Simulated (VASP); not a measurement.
# Si2Ge3 (P6/mmm) in VASP: relaxation of cell and atoms with PBE

Aim: the relaxation of cell and atoms of Si2Ge3 with PBE.

Everything below comes from runs of VASP 6.6.1. Logs are shortened: lines on timing, memory, paths and dates and some standing lists are left out, and cuts for length are marked.

**1. The cell of the first run**

The structure is hexagonal, space group P6/mmm (No. 191). The conventional cell has a = 2.756 Å, b = 2.756 Å, c = 13.643 Å, α = 90.00°, β = 90.00°, γ = 120.00°. Si (site symmetry 6mm) has 7 Si at 2.61 to 2.76 Å and 1 Ge at 2.70 Å within 3.4 Å. Ge (site symmetry 6mm) has 1 Si at 2.70 Å and 7 Ge at 2.76 to 2.82 Å within 3.6 Å. Within 3.6 Å of Ge (site symmetry 6/mmm) lie 8 Ge at 2.76 to 2.82 Å.

**2. Relaxation of cell and atoms, PBE**

The input, INCAR:

```
PREC = Accurate
ENCUT = 600
EDIFF = 1E-6
ISMEAR = 0
SIGMA = 0.1
LREAL = False
LASPH = True
NELM = 100
ALGO = Normal
ISIF = 3
LWAVE = False
LCHARG = False
GGA = PE
IBRION = 2
NSW = 100
EDIFFG = -0.01
```

The input, KPOINTS:

```
regular mesh
0
Gamma
  18 18 4
```

The input, POSCAR:

```
Si2Ge3
1.0
    2.7562108947      0.0000000000      0.0000000000
   -1.3781054473      2.3869486530      0.0000000000
    0.0000000000      0.0000000000     13.6432772854
Si Ge
2 3
Direct
    0.0000000000      0.0000000000      0.9043682978
    0.0000000000      0.0000000000      0.0956317022
    0.0000000000      0.0000000000      0.2935999253
    0.0000000000      0.0000000000      0.5000000000
    0.0000000000      0.0000000000      0.7064000747
```

Potentials or basis: VASP PAW PBE potentials, release 64 (Si, Ge_d).

Started as:

```
cat potpaw_PBE.64/Si/POTCAR potpaw_PBE.64/Ge_d/POTCAR > POTCAR
mpirun -np 1 vasp_std > vasp.out
```

OUTCAR:

```text
PREC = Accurate
   ENCUT = 600
   EDIFF = 1E-6
   ISMEAR = 0
   LREAL = False
   LASPH = True
   NELM = 100
   ISIF = 3
   GGA = PE
   IBRION = 2
   NSW = 100
   EDIFFG = -0.01

 ion  position               nearest neighbor table
   1  0.000  0.000  0.904-   2 2.61   5 2.70
   2  0.000  0.000  0.096-   1 2.61   3 2.70
   3  0.000  0.000  0.294-   2 2.70   4 2.82
   4  0.000  0.000  0.500-   3 2.82   5 2.82
   5  0.000  0.000  0.706-   1 2.70   4 2.82

  LATTYP: Found a hexagonal cell.
 ALAT       =     2.7562108947
 C/A-ratio  =     4.9500121024

  Lattice vectors:

 A1 = (   2.7562108947,   0.0000000000,   0.0000000000)
 A2 = (  -1.3781054473,   2.3869486530,   0.0000000000)
 A3 = (   0.0000000000,   0.0000000000,  13.6432772854)

Analysis of symmetry for initial positions (statically):
=====================================================================
 Subroutine PRICEL returns:
 Original cell was already a primitive cell.

 Routine SETGRP: Setting up the symmetry group for a
 hexagonal supercell.

 Subroutine GETGRP returns: Found 24 space group operations
 (whereof 24 operations were pure point group operations)
 out of a pool of 24 trial point group operations.

The static configuration has the point symmetry D_6h.

Analysis of symmetry for dynamics (positions and initial velocities):
=====================================================================
 Subroutine PRICEL returns:
 Original cell was already a primitive cell.

 Routine SETGRP: Setting up the symmetry group for a
 hexagonal supercell.

 Subroutine GETGRP returns: Found 24 space group operations
 (whereof 24 operations were pure point group operations)
 out of a pool of 24 trial point group operations.

The dynamic configuration has the point symmetry D_6h.

 Subroutine INISYM returns: Found 24 space group operations
 (whereof 24 operations are pure point group operations),
 and found     1 'primitive' translations

----------------------------------------------------------------------------------------

                                     Primitive cell
[... 113 lines left out ...]
   EFERMI_NEDOS =   21; number of points for ismear=-14 and -15
   IALGO  =     38    algorithm
   IMIX   =      4    mixing-type and parameters
     AMIX     =   0.40;   BMIX     =  1.00
     AMIX_MAG =   1.60;   BMIX_MAG =  1.00
  volume/ion in A,a.u.               =      17.95       121.14
  Fermi-wavevector in a.u.,A,eV,Ry     =   1.347018  2.545495 24.687196  1.814458
  Thomas-Fermi vector in A             =   2.474803
   LORBIT       =      0    0 simple, 1 ext, 2 COOP (PROOUT), +10 PAW based schemes
   GGA     = PE    functional components
   LHFCALC =     F    Hartree Fock is set to
   AEXX    =    0.0000 exact exchange contribution
   IVDW    =     0    specifies the selected vdW correction
   LEPSILON=     F    determine dielectric tensor
   LRPA    =     F    only Hartree local field effects (RPA)
 conjugate gradient relaxation of ions
 non-spin polarized calculation
 Gauss-broadening in eV      SIGMA  =   0.10
  energy-cutoff  :      600.00
  volume of cell :       89.76
 maximum number of plane-waves:      3078
 NGX is ok and might be reduce to    24
   NGX = 11   NGY = 11   NGZ = 55

--------------------------------------- Ionic step        1  -------------------------------------------

 number of electron      49.9999996 magnetization

 Free energy of the ion-electron system (eV)
  ---------------------------------------------------
  ext. energy  EPLUGINS =         0.00000000
  ---------------------------------------------------
  free energy    TOTEN  =       -22.68944534 eV

  energy without entropy =      -22.67752888  energy(sigma->0) =      -22.68348711

------------------------ aborting loop because EDIFF is reached ----------------------------------------

  FORCE on cell =-STRESS in cart. coord.  units (eV):
  Direction    XX          YY          ZZ          XY          YZ          ZX
  --------------------------------------------------------------------------------------
  -------------------------------------------------------------------------------------
  Total        1.5256018      1.5256018     -4.6569371      0.0000000      0.0000000     -0.0000000
  in kB       27.2318746     27.2318746    -83.1259706      0.0000000      0.0000000     -0.0000000
  external PRESSURE =      -9.5540738 kB  Pullay stress =       0.0000000 kB
[... 98 lines left out ...]
  FREE ENERGIE OF THE ION-ELECTRON SYSTEM (eV)
  ---------------------------------------------------
  free  energy   TOTEN  =       -22.8346668004 eV

  energy  without entropy=      -22.8261675619  energy(sigma->0) =      -22.83041718

[... ionic steps 4 to 11 ...]

--------------------------------------- Ionic step       12  -------------------------------------------

 number of electron      49.9999990 magnetization

------------------------ aborting loop because EDIFF is reached ----------------------------------------
[... 73 lines left out ...]
--------------------------------------- Ionic step       14  -------------------------------------------

 number of electron      49.9999990 magnetization

 Free energy of the ion-electron system (eV)
  ---------------------------------------------------
  ext. energy  EPLUGINS =         0.00000000
  ---------------------------------------------------
  free energy    TOTEN  =       -22.83915725 eV

  energy without entropy =      -22.83012563  energy(sigma->0) =      -22.83464144

 E-fermi :   7.3706     XC(G=0): -11.0603

 val. band max:        7.3443163809   @ k =   0.3333   0.2222   0.2500
 cond. band min:       7.3732198821   @ k =   0.2222   0.1111   0.5000
 fundamental gap:      0.0289035012
 Fermi energy:         7.3706136202

 k-point     1 :       0.0000    0.0000    0.0000
  band No.  band energies     occupation
      1     -17.3943      2.00000
      2     -17.3419      2.00000
      3     -17.3419      2.00000
      4     -17.3141      2.00000
      5     -17.3141      2.00000
      6     -17.3137      2.00000
[... 781 lines left out ...]
     29       9.9993      0.00000
     30      10.0591      0.00000

 [... further k-points ...]

------------------------ aborting loop because EDIFF is reached ----------------------------------------

  FORCE on cell =-STRESS in cart. coord.  units (eV):
  Direction    XX          YY          ZZ          XY          YZ          ZX
  --------------------------------------------------------------------------------------
  -------------------------------------------------------------------------------------
  Total       -0.0064150     -0.0064150      0.0211370     -0.0000000      0.0000000      0.0000000
  in kB       -0.1161888     -0.1161888      0.3828349     -0.0000000      0.0000000      0.0000000
  external PRESSURE =       0.0501524 kB  Pullay stress =       0.0000000 kB
[... 20 lines left out ...]
  FREE ENERGIE OF THE ION-ELECTRON SYSTEM (eV)
  ---------------------------------------------------
  free  energy   TOTEN  =       -22.8391572478 eV

  energy  without entropy=      -22.8301256260  energy(sigma->0) =      -22.83464144

 reached required accuracy - stopping structural energy minimisation
```

OSZICAR:

```text
N       E                     dE             d eps       ncg     rms          rms(c)
DAV:   1     0.449029201899E+03    0.44903E+03   -0.26537E+04  7506   0.441E+03
DAV:   2     0.544858891559E+02   -0.39454E+03   -0.38450E+03  6668   0.896E+02
DAV:   3    -0.185508041226E+02   -0.73037E+02   -0.71514E+02  7630   0.211E+02
DAV:   4    -0.226581000306E+02   -0.41073E+01   -0.40537E+01  8270   0.549E+01
[... 115 lines left out ...]
       N       E                     dE             d eps       ncg     rms          rms(c)
DAV:   1    -0.228391626376E+02   -0.71777E-05   -0.81380E-05  8924   0.130E-01    0.132E-02
DAV:   2    -0.228391586873E+02    0.39503E-05   -0.86367E-06  8214   0.458E-02    0.727E-03
DAV:   3    -0.228391576272E+02    0.10601E-05   -0.57897E-06  6578   0.359E-02    0.295E-03
DAV:   4    -0.228391572478E+02    0.37940E-06   -0.18940E-06  5304   0.287E-02
  14 F= -.22839157E+02 E0= -.22834641E+02  d E =-.141975E-04
```

It took 37 min on 1 thread of Intel Xeon Platinum 8259CL at 2.50GHz (Skylake/Cascade Lake), shared host; peak memory 0.47 GiB.

Results:

* Free energy: -22.8392 eV
* Relaxed volume: 17.69 Å³/atom
* Relaxed cell: a = 2.801 Å, b = 2.801 Å, c = 13.023 Å, α = 90.00°, β = 90.00°, γ = 120.00°
* Space group after relaxing (to 0.1 Å): P6/mmm (No. 191)
* Energy gained by relaxing: 29.9 meV/atom
* Ionic steps: 14
* Pressure after relaxing: 0.0 GPa

Forces on the atoms (eV/Å):
```
Si   0.000  0.000 -0.002
Si   0.000  0.000  0.002
Ge   0.000  0.000  0.002
Ge   0.000  0.000  0.000
Ge   0.000  0.000 -0.002
```

Step by step:
```
step  energy change (eV)  largest force (eV/Å)  pressure (GPa)  volume (Å³)
   1              0.0000                0.1739           -0.96        89.76
   2             -0.1449                0.1153           -0.05        88.27
   3             -0.1452                0.1144           -0.04        88.19
   4             -0.1452                0.1149           -0.05        88.22
   5             -0.1469                0.0961            0.11        88.16
   6             -0.1489                0.0570            0.18        88.00
   7             -0.1497                0.0063            0.05        88.38
   8             -0.1497                0.0072            0.10        88.37
   9             -0.1496                0.0062           -0.17        88.61
  10             -0.1497                0.0033            0.05        88.43
  11             -0.1497                0.0028           -0.21        88.49
  12             -0.1497                0.0026            0.11        88.45
  13             -0.1497                0.0029           -0.15        88.47
  14             -0.1497                0.0021            0.01        88.46
```

Final structure:
```xyz
5
Lattice="2.8006 0.0000 0.0000 -1.4003 2.4253 0.0000 0.0000 0.0000 13.0234" Properties=species:S:1:pos:R:3 pbc="T T T"
Si    0.0000    0.0000   11.8011
Si    0.0000    0.0000    1.2223
Ge    0.0000    0.0000    3.7880
Ge    0.0000    0.0000    6.5117
Ge    0.0000    0.0000    9.2354
```

Levels at points of the mesh, in eV from the Fermi level:
| k point | band 22 | band 23 | band 24 | band 25 | band 26 | band 27 | band 28 | band 29 |
| --- | --- | --- | --- | --- | --- | --- | --- | --- |
| (0.00, 0.00, 0.00) | -4.63 | 0.89 | 0.93 | 7.29 | 8.29 | 8.29 | 8.90 | 9.35 |
| (0.50, 0.00, 0.00) | -5.06 | -4.04 | -3.32 | -2.82 | -0.45 | 0.17 | 3.38 | 4.13 |
| (0.00, 0.00, 0.50) | -2.18 | -2.15 | 3.81 | 4.92 | 8.31 | 8.31 | 9.08 | 9.08 |
| (0.50, 0.00, 0.50) | -4.20 | -4.15 | -3.02 | -2.44 | -1.98 | 2.42 | 2.52 | 2.75 |

Caveat: the highest band isn't always empty, so the run may have too few bands.

A second look at the settings:

There is a warning in the output of the VASP run above:

```
Your highest band is occupied at some k-points! Unless you are
performing a calculation for an insulator or semiconductor, without
unoccupied bands, you have included TOO FEW BANDS!! Please increase
the parameter NBANDS in file INCAR to ensure that the highest band
is unoccupied at all k-points. It is always recommended to include
a few unoccupied bands to accelerate the convergence of
molecular-dynamics runs (even for insulators or semiconductors),
since the presence of unoccupied bands improves wavefunction
prediction and helps to suppress 'band-crossings'.
```

With 30 bands the highest one wasn't always empty. A run without an empty band can't tell whether further states should be occupied, and if they should, its results are off.

The run was repeated with this line in the INCAR, and nothing else changed:

```
NBANDS = 42
```

The warning no longer appears.

|  | first run | second run |
| --- | --- | --- |
| energy per atom, σ → 0 (eV) | -4.5669 | -4.5674 |
| relaxed volume per atom (Å³) | 17.69 | 17.68 |
| relaxed length of the first cell vector (Å) | 2.801 | 2.800 |
| relaxed length of the third cell vector (Å) | 13.023 | 13.021 |

Here the values hardly move, which could only be known by checking.

Both runs used VASP 6.6.1, the later one in a build with local bug fixes. The second took 38 min on one core of an Intel Xeon 6975P-C, on a shared host.
